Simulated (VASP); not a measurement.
# Pb: surface energy and work function by face, part 2 of 5

How do surface energy, work function and relaxation of Pb depend on the face?

VASP 6.6.1; PBEsol; plane waves and PAW (Pb).

So far. Step 3 (The bulk reference, job self-consistent run, k-mesh …): The run ends at a pressure of -0.04 GPa.

### 4. Relaxing the slab, 7 atoms, face Pb(111)

System of this step: Pb(111). The cell holds 7 atoms: 7 Pb. Cell: a = 3.484 Å, b = 3.484 Å, c = 32.067 Å, α = 90.0°, β = 90.0°, γ = 60.0°. It derives from Pb. 7 layers of fcc Pb, cut at this functional's lattice. Vacuum lies along c.

All atoms relax at the fixed cell.

The input, INCAR:

```
SYSTEM = Pb
PREC = Normal
ENCUT = 320
EDIFF = 1E-05
NELM = 120
ISMEAR = 1
SIGMA = 0.15
LREAL = .FALSE.
ALGO = Fast
GGA = PS
NBANDS = 21
LORBIT = 11
LWAVE = .FALSE.
LCHARG = .FALSE.
KPAR = 4
IBRION = 2
NSW = 40
ISIF = 2
EDIFFG = -0.03
POTIM = 0.4
MAXMIX = 40
```

The input, POSCAR:

```
Pb
1.0
    3.4838553591      0.0000000000      0.0000000000
    1.7419276796      3.0171072441      0.0000000000
    0.0000000000      0.0000000000     32.0673359350
Pb
7
Direct
    0.0000000000      0.0000000000      0.2338828500
    0.3333333300      0.3333333300      0.3225885700
    0.6666666700      0.6666666700      0.4112942800
    0.0000000000      0.0000000000      0.5000000000
    0.3333333300      0.3333333300      0.5887057200
    0.6666666700      0.6666666700      0.6774114300
    0.0000000000      0.0000000000      0.7661171500
```

The input, KPOINTS:

```
Automatic mesh
0
Gamma
12 12 1
0 0 0
```

PAW data sets: Pb (PBE family, release 64).

Command:

```console
> mpirun -np 4 vasp_std
```

Log:

```text
[banner, memory and clock lines left out]
running    4 mpi-ranks, on    1 nodes
 distrk:  each k-point on    1 cores,    4 groups
 distr:  one band on    1 cores,    1 groups

 POSCAR found type information on POSCAR Pb
 POSCAR found :  1 types and       7 ions
 [... a notice as in an earlier step ...]

 LDA part: xc-table for (Slater+PW92), standard interpolation
 POSCAR, INCAR and KPOINTS ok, starting setup
 FFT: planning ... GRIDC
 FFT: planning ... GRID_SOFT
 FFT: planning ... GRID
 WAVECAR not read
 entering main loop
       N       E                     dE             d eps       ncg     rms          rms(c)
DAV:   1     0.120878144555E+03    0.12088E+03   -0.64632E+03   798   0.657E+02
DAV:   2    -0.133812672923E+02   -0.13426E+03   -0.12869E+03  1147   0.126E+02
DAV:   3    -0.270479334590E+02   -0.13667E+02   -0.13369E+02   990   0.465E+01
DAV:   4    -0.276534773772E+02   -0.60554E+00   -0.60178E+00  1238   0.102E+01
DAV:   5    -0.276679927494E+02   -0.14515E-01   -0.14498E-01  1123   0.160E+00    0.130E+01
RMM:   6    -0.277533272366E+02   -0.85334E-01   -0.70516E-01   836   0.138E+00    0.785E+00
RMM:   7    -0.325146240002E+02   -0.47613E+01   -0.86154E+00  1004   0.406E+00    0.810E+00
RMM:   8    -0.274617194134E+02    0.50529E+01   -0.26335E+00   913   0.287E+00    0.917E-01
RMM:   9    -0.274577451831E+02    0.39742E-02   -0.30828E-01   920   0.103E+00    0.583E-01
RMM:  10    -0.274598456711E+02   -0.21005E-02   -0.22638E-02   947   0.411E-01    0.490E-01
RMM:  11    -0.274598094770E+02    0.36194E-04   -0.85096E-03   871   0.169E-01    0.179E-01
RMM:  12    -0.274597065465E+02    0.10293E-03   -0.98351E-04   821   0.107E-01    0.120E-01
RMM:  13    -0.274598869141E+02   -0.18037E-03   -0.73787E-04   840   0.558E-02    0.339E-02
RMM:  14    -0.274598965721E+02   -0.96580E-05   -0.33381E-04   795   0.564E-02    0.784E-02
RMM:  15    -0.274598984082E+02   -0.18361E-05   -0.82480E-05   714   0.265E-02
|                                                                             |
|           W    W    AA    RRRRR   N    N  II  N    N   GGGG   !!!           |
|           W    W   A  A   R    R  NN   N  II  NN   N  G    G  !!!           |
|           W    W  A    A  R    R  N N  N  II  N N  N  G       !!!           |
|           W WW W  AAAAAA  RRRRR   N  N N  II  N  N N  G  GGG   !            |
|           WW  WW  A    A  R   R   N   NN  II  N   NN  G    G                |
|           W    W  A    A  R    R  N    N  II  N    N   GGGG   !!!           |
|                                                                             |
|     Your highest band is occupied at some k-points! Unless you are          |
|     performing a calculation for an insulator or semiconductor, without     |
|     unoccupied bands, you have included TOO FEW BANDS!! Please increase     |
|     the parameter NBANDS in file INCAR to ensure that the highest band      |
|     is unoccupied at all k-points. It is always recommended to include      |
|     a few unoccupied bands to accelerate the convergence of                 |
|     molecular-dynamics runs (even for insulators or semiconductors),        |
|     since the presence of unoccupied bands improves wavefunction            |
|     prediction and helps to suppress 'band-crossings'.                      |
|                                                                             |

   1 F= -.27459898E+02 E0= -.27453974E+02  d E =-.274599E+02
 curvature:   0.00 expect dE= 0.000E+00 dE for cont linesearch  0.000E+00
 trial: gam= 0.00000 g(F)=  0.811E-02 g(S)=  0.000E+00 ort = 0.000E+00 (trialstep = 0.100E+01)
 search vector abs. value=  0.811E-02
 bond charge predicted
       N       E                     dE             d eps       ncg     rms          rms(c)
DAV:   1    -0.274672111800E+02   -0.73146E-02   -0.66190E-02  1027   0.105E+00    0.131E-01
RMM:   2    -0.274676359692E+02   -0.42479E-03   -0.42696E-03   799   0.279E-01    0.161E-01
RMM:   3    -0.274675933265E+02    0.42643E-04   -0.61084E-04   816   0.111E-01    0.334E-02
RMM:   4    -0.274676636955E+02   -0.70369E-04   -0.13827E-04   815   0.504E-02    0.180E-02
RMM:   5    -0.274676967996E+02   -0.33104E-04   -0.25614E-05   577   0.223E-02    0.821E-03
RMM:   6    -0.274677360415E+02   -0.39242E-04   -0.58858E-06   516   0.106E-02    0.413E-03
RMM:   7    -0.274677568312E+02   -0.20790E-04   -0.37839E-06   479   0.717E-03    0.894E-03
RMM:   8    -0.274677743486E+02   -0.17517E-04   -0.20017E-06   406   0.534E-03    0.229E-03
RMM:   9    -0.274677931142E+02   -0.18766E-04   -0.10842E-06   338   0.426E-03    0.133E-03
RMM:  10    -0.274678090140E+02   -0.15900E-04   -0.57856E-07   282   0.376E-03    0.944E-04
RMM:  11    -0.274678147760E+02   -0.57620E-05   -0.20537E-07   244   0.357E-03
|                                                                             |
|           W    W    AA    RRRRR   N    N  II  N    N   GGGG   !!!           |
|           W    W   A  A   R    R  NN   N  II  NN   N  G    G  !!!           |
|           W    W  A    A  R    R  N N  N  II  N N  N  G       !!!           |
|           W WW W  AAAAAA  RRRRR   N  N N  II  N  N N  G  GGG   !            |
|           WW  WW  A    A  R   R   N   NN  II  N   NN  G    G                |
|           W    W  A    A  R    R  N    N  II  N    N   GGGG   !!!           |
|                                                                             |
|     Your highest band is occupied at some k-points! Unless you are          |
|     performing a calculation for an insulator or semiconductor, without     |
|     unoccupied bands, you have included TOO FEW BANDS!! Please increase     |
|     the parameter NBANDS in file INCAR to ensure that the highest band      |
|     is unoccupied at all k-points. It is always recommended to include      |
|     a few unoccupied bands to accelerate the convergence of                 |
|     molecular-dynamics runs (even for insulators or semiconductors),        |
|     since the presence of unoccupied bands improves wavefunction            |
|     prediction and helps to suppress 'band-crossings'.                      |
|                                                                             |

   2 F= -.27467815E+02 E0= -.27461958E+02  d E =-.791637E-02
[...]
|     Your highest band is occupied at some k-points! Unless you are          |
[... from here on, the cycles between the ionic steps are left out ...]
   3 F= -.27485678E+02 E0= -.27480316E+02  d E =-.257796E-01
[...]
|     Your highest band is occupied at some k-points! Unless you are          |
   4 F= -.27493602E+02 E0= -.27489965E+02  d E =-.337037E-01
   5 F= -.27495581E+02 E0= -.27491305E+02  d E =-.356829E-01
   6 F= -.27495601E+02 E0= -.27491402E+02  d E =-.357026E-01
   7 F= -.27497202E+02 E0= -.27493172E+02  d E =-.160103E-02
   8 F= -.27500516E+02 E0= -.27497098E+02  d E =-.491532E-02
   9 F= -.27498487E+02 E0= -.27496522E+02  d E =-.288616E-02
  10 F= -.27501215E+02 E0= -.27498245E+02  d E =-.561439E-02
  11 F= -.27501224E+02 E0= -.27498319E+02  d E =-.562315E-02
 curvature:  -7.79 expect dE=-0.821E-03 dE for cont linesearch -0.387E-05
 trial: gam= 0.09720 g(F)=  0.105E-03 g(S)=  0.000E+00 ort =-0.198E-04 (trialstep = 0.496E+01)
 search vector abs. value=  0.109E-03
 bond charge predicted
       N       E                     dE             d eps       ncg     rms          rms(c)
DAV:   1    -0.275015784137E+02   -0.35719E-03   -0.17706E-02   861   0.567E-01    0.876E-02
RMM:   2    -0.275017766519E+02   -0.19824E-03   -0.13122E-03   800   0.153E-01    0.140E-01
RMM:   3    -0.275016714551E+02    0.10520E-03   -0.35240E-04   809   0.764E-02    0.433E-02
RMM:   4    -0.275016639266E+02    0.75285E-05   -0.12013E-04   802   0.405E-02    0.208E-02
RMM:   5    -0.275016677274E+02   -0.38008E-05   -0.14566E-05   530   0.171E-02
|                                                                             |
|           W    W    AA    RRRRR   N    N  II  N    N   GGGG   !!!           |
|           W    W   A  A   R    R  NN   N  II  NN   N  G    G  !!!           |
|           W    W  A    A  R    R  N N  N  II  N N  N  G       !!!           |
|           W WW W  AAAAAA  RRRRR   N  N N  II  N  N N  G  GGG   !            |
|           WW  WW  A    A  R   R   N   NN  II  N   NN  G    G                |
|           W    W  A    A  R    R  N    N  II  N    N   GGGG   !!!           |
|                                                                             |
|     Your highest band is occupied at some k-points! Unless you are          |
|     performing a calculation for an insulator or semiconductor, without     |
|     unoccupied bands, you have included TOO FEW BANDS!! Please increase     |
|     the parameter NBANDS in file INCAR to ensure that the highest band      |
|     is unoccupied at all k-points. It is always recommended to include      |
|     a few unoccupied bands to accelerate the convergence of                 |
|     molecular-dynamics runs (even for insulators or semiconductors),        |
|     since the presence of unoccupied bands improves wavefunction            |
|     prediction and helps to suppress 'band-crossings'.                      |
|                                                                             |

  12 F= -.27501668E+02 E0= -.27498658E+02  d E =-.443519E-03
 trial-energy change:   -0.000444  1 .order   -0.000431   -0.000513   -0.000349
 step:  15.4659(harm= 15.4659)  dis= 0.02068  next Energy=   -27.502024 (dE=-0.800E-03)
 reached required accuracy - stopping structural energy minimisation
```

Run time: 43 s. Hardware: 4 MPI ranks of Intel Xeon 6975P-C (Granite Rapids), shared host; peak memory 0.86 GiB; 2.5 min of CPU time.

Parts of OUTCAR (step 4):

```text
  LATTYP: Found a hexagonal cell.
 ALAT       =     3.4838553591
 C/A-ratio  =     9.2045543311

 Subroutine GETGRP returns: Found 12 space group operations
 (whereof 12 operations were pure point group operations)

The static configuration has the point symmetry D_3d.

 Found     19 irreducible k-points:

   k-points           NKPTS =     19   k-points in BZ     NKDIM =     19   number of bands    NBANDS=     21

   dimension x,y,z NGX =    16 NGY =   16 NGZ =  140
   dimension x,y,z NGXF=    32 NGYF=   32 NGZF=  280

   ENCUT  =  320.0 eV  23.52 Ry    4.85 a.u.   5.08  5.08 46.77*2*pi/ulx,y,z

   NELECT =      28.0000    total number of electrons

 E-fermi :   1.6891

 k-point     1 :       0.0000    0.0000    0.0000
  band No.  band energies     occupation
    ...
      6      -7.2563      2.00000
      7      -6.7570      2.00000
      8      -2.2702      2.00000
      9      -1.2896      2.00000
     10       0.1527      2.00000
     11       1.8356     -0.04503
     12       3.5482     -0.00000
     13       4.7548      0.00000
     14       5.5336      0.00000
     15       5.6974      0.00000
    ...

 k-point     2 :       0.0833    0.0000    0.0000
  band No.  band energies     occupation
    ...
      6      -7.1486      2.00000
      7      -6.6559      2.00000
      8      -2.1353      2.00000
      9      -1.1644      2.00000
     10       0.2597      2.00000
     11       1.9168     -0.05372
     12       3.6026     -0.00000
     13       4.8341      0.00000
     14       5.5961      0.00000
     15       5.7485      0.00000
    ...

  Total       -0.0608144     -0.0608144     -0.5275192     -0.0000000      0.0000000     -0.0000000
  in kB       -0.2890703     -0.2890703     -2.5074662     -0.0000000      0.0000000     -0.0000000
  external PRESSURE =      -1.0285356 kB  Pullay stress =       0.0000000 kB

  energy-cutoff  :      320.00
  volume of cell :      337.07
      direct lattice vectors                 reciprocal lattice vectors
     3.483855359  0.000000000  0.000000000     0.287038323 -0.165721653  0.000000000
     1.741927680  3.017107244  0.000000000     0.000000000  0.331443306  0.000000000
     0.000000000  0.000000000 32.067335935     0.000000000  0.000000000  0.031184380

 POSITION                                       TOTAL-FORCE (eV/Angst)
 -----------------------------------------------------------------------------------
      1.74193      3.01711      7.61269        -0.000000      0.000000      0.013090
      1.74193      1.00570     10.29915        -0.000000     -0.000000      0.016312
      3.48386      2.01140     13.14121         0.000000      0.000000      0.019793
      1.74193      3.01711     16.03367        -0.000000      0.000000     -0.000000
      1.74193      1.00570     18.92613        -0.000000     -0.000000     -0.019793
      3.48386      2.01140     21.76819         0.000000      0.000000     -0.016312
      0.00000      0.00000     24.45465        -0.000000      0.000000     -0.013090
 -----------------------------------------------------------------------------------
    total drift:                               -0.000000      0.000000     -0.000000

  FREE ENERGIE OF THE ION-ELECTRON SYSTEM (eV)
  ---------------------------------------------------
  free  energy   TOTEN  =       -27.5016677274 eV

  energy  without entropy=      -27.4926386404  energy(sigma->0) =      -27.49865803

 total charge
# of ion       s       p       d       tot
------------------------------------------
    1        1.730   1.321   0.062   3.114
    2        1.733   1.393   0.083   3.209
    3        1.743   1.320   0.075   3.138
    4        1.729   1.340   0.072   3.141
    5        1.743   1.320   0.075   3.138
    6        1.733   1.393   0.083   3.209
    7        1.730   1.321   0.062   3.114
--------------------------------------------------
tot         12.142   9.409   0.513  22.064

[... 1 part as in an earlier step ...]

[... 7 further parts left out ...]
```

CONTCAR:

```
Pb
   1.00000000000000
     3.4838553591000001    0.0000000000000000    0.0000000000000000
     1.7419276796000001    3.0171072441000000    0.0000000000000000
     0.0000000000000000    0.0000000000000000   32.0673359350000027
  Pb
     7
Direct
     0.0000000000000000    1.0000000000000000    0.2373969026125559
     0.3333333300000021    0.3333333300000021    0.3211726369534652
     0.6666666699999979    0.6666666699999979    0.4098003368562460
     0.0000000000000000    1.0000000000000000    0.5000000000000000
     0.3333333300000021    0.3333333300000021    0.5901996631437540
     0.6666666699999979    0.6666666699999979    0.6788273630465348
     0.0000000000000000    0.0000000000000000    0.7626030973874439
```

The run keeps the 12 symmetry operations of its start, so it cannot find a distortion of lower symmetry.

Step by step:

```
step  energy less that of the first step (eV)  largest force (eV/Å)
   1                                   0.0000                0.2361
   2                                  -0.0079                0.2175
   3                                  -0.0258                0.1541
   4                                  -0.0337                0.1205
   5                                  -0.0357                0.0701
   6                                  -0.0357                0.0710
   7                                  -0.0373                0.0584
   8                                  -0.0406                0.0399
   9                                  -0.0386                0.0905
  10                                  -0.0413                0.0335
  11                                  -0.0413                0.0316
  12                                  -0.0418                0.0198
```

The atoms that moved most (Å):

```
atom     dx     dy      dz  length
 Pb7  0.000  0.000  -0.113   0.113
 Pb1  0.000  0.000   0.113   0.113
 Pb5  0.000  0.000   0.048   0.048
 Pb3  0.000  0.000  -0.048   0.048
 Pb2  0.000  0.000  -0.045   0.045
 Pb6  0.000  0.000   0.045   0.045
```

The relaxed structure:

```xyz
7
Lattice="3.4839 0.0000 0.0000 1.7419 3.0171 0.0000 0.0000 0.0000 32.0673" Properties=species:S:1:pos:R:3
Pb    0.0000    0.0000    7.6127
Pb    1.7419    1.0057   10.2992
Pb    3.4839    2.0114   13.1412
Pb    0.0000    0.0000   16.0337
Pb    1.7419    1.0057   18.9261
Pb    3.4839    2.0114   21.7682
Pb    0.0000    0.0000   24.4546
```

Numbers from this step:

```
electronic cycles       : 83
electrons               : 28
free energy (TOTEN)     : -27.50 eV
energy at zero smearing : -27.50 eV
Fermi energy            : 1.689 eV
```

The run ended after 12 ionic steps, 0.042 eV below its first step, once the forces on the free atoms met EDIFFG = -0.03.

The program warns that the highest band is occupied in this run, so too few bands may distort its numbers.

### A check: too few bands

The log of the relaxation in step 4 has this warning:

```text
 -----------------------------------------------------------------------------
|                                                                             |
|           W    W    AA    RRRRR   N    N  II  N    N   GGGG   !!!           |
|           W    W   A  A   R    R  NN   N  II  NN   N  G    G  !!!           |
|           W    W  A    A  R    R  N N  N  II  N N  N  G       !!!           |
|           W WW W  AAAAAA  RRRRR   N  N N  II  N  N N  G  GGG   !            |
|           WW  WW  A    A  R   R   N   NN  II  N   NN  G    G                |
|           W    W  A    A  R    R  N    N  II  N    N   GGGG   !!!           |
|                                                                             |
|     Your highest band is occupied at some k-points! Unless you are          |
|     performing a calculation for an insulator or semiconductor, without     |
|     unoccupied bands, you have included TOO FEW BANDS!! Please increase     |
|     the parameter NBANDS in file INCAR to ensure that the highest band      |
|     is unoccupied at all k-points. It is always recommended to include      |
|     a few unoccupied bands to accelerate the convergence of                 |
|     molecular-dynamics runs (even for insulators or semiconductors),        |
|     since the presence of unoccupied bands improves wavefunction            |
|     prediction and helps to suppress 'band-crossings'.                      |
|                                                                             |
 -----------------------------------------------------------------------------
```

With 21 bands, the top one holds electrons at some k points. With no empty band above it, the run can't tell whether further states should hold some too. If they should, the Fermi level and all that follows from it are off.

The rerun has more bands. Changes to INCAR:

```diff
-NBANDS = 21
+NBANDS = 40
```

Started by `mpirun -np 4 vasp_std`, it ends with:

```text
DAV:   1    -0.275012406158E+02    0.31447E-05   -0.10789E-03  1856   0.996E-02    0.233E-02
RMM:   2    -0.275012511989E+02   -0.10583E-04   -0.11954E-04  1478   0.277E-02    0.132E-02
RMM:   3    -0.275012551839E+02   -0.39850E-05   -0.11128E-05  1109   0.935E-03
  11 F= -.27501255E+02 E0= -.27498337E+02  d E =-.566767E-02
 curvature:  -7.67 expect dE=-0.748E-03 dE for cont linesearch -0.200E-05
 trial: gam= 0.09781 g(F)=  0.975E-04 g(S)=  0.000E+00 ort =-0.143E-04 (trialstep = 0.498E+01)
 search vector abs. value=  0.102E-03
 reached required accuracy - stopping structural energy minimisation
```

The runs of the test:

| run | bands | energy (eV) | Fermi energy (eV) | wall time |
| --- | --- | --- | --- | --- |
| first run | 21 | -27.4987 | 1.689 | 43 s |
| the same again | 21 | -27.4987 | 1.689 | 99 s |
| test | 32 | -27.4986 | 1.691 | 99 s |
| rerun | 40 | -27.4983 | 1.688 | 2 min |

The last step of the series changes these results by at most 0.004 eV, which is about how well the rerun is converged in this setting. The warning on the bands is gone from the rerun's log. The first run was on 4 MPI ranks of Intel Xeon 6975P-C (Granite Rapids), shared host. The new runs used another build of VASP 6.6.1, on 4 MPI ranks of AMD EPYC (Zen 3) in a virtual machine, shared host.

The energy goes from -27.4987 to -27.4983 eV and the Fermi energy goes from 1.689 to 1.688 eV. The other numbers above are still those of the first settings.

[end of part 2 of 5]

[Lines on the potential files, build, host, timing and source positions are cut from VASP's logs without a mark.]

[Logs are printed without paths, hosts, clocks, repeated set-up lines and the standing remarks that a program may print on its own settings, such as how far it seeks lower states.]

[Hosts, paths, dates, database ids (printed as entryN), source tags and the programs' standing remarks are cut or masked in the printed files.]

[Runs that stopped without an error message from VASP are left out.]

[In band tables of VASP the shares of atoms and orbitals are scaled to a sum of 1 inside the atoms' spheres.]
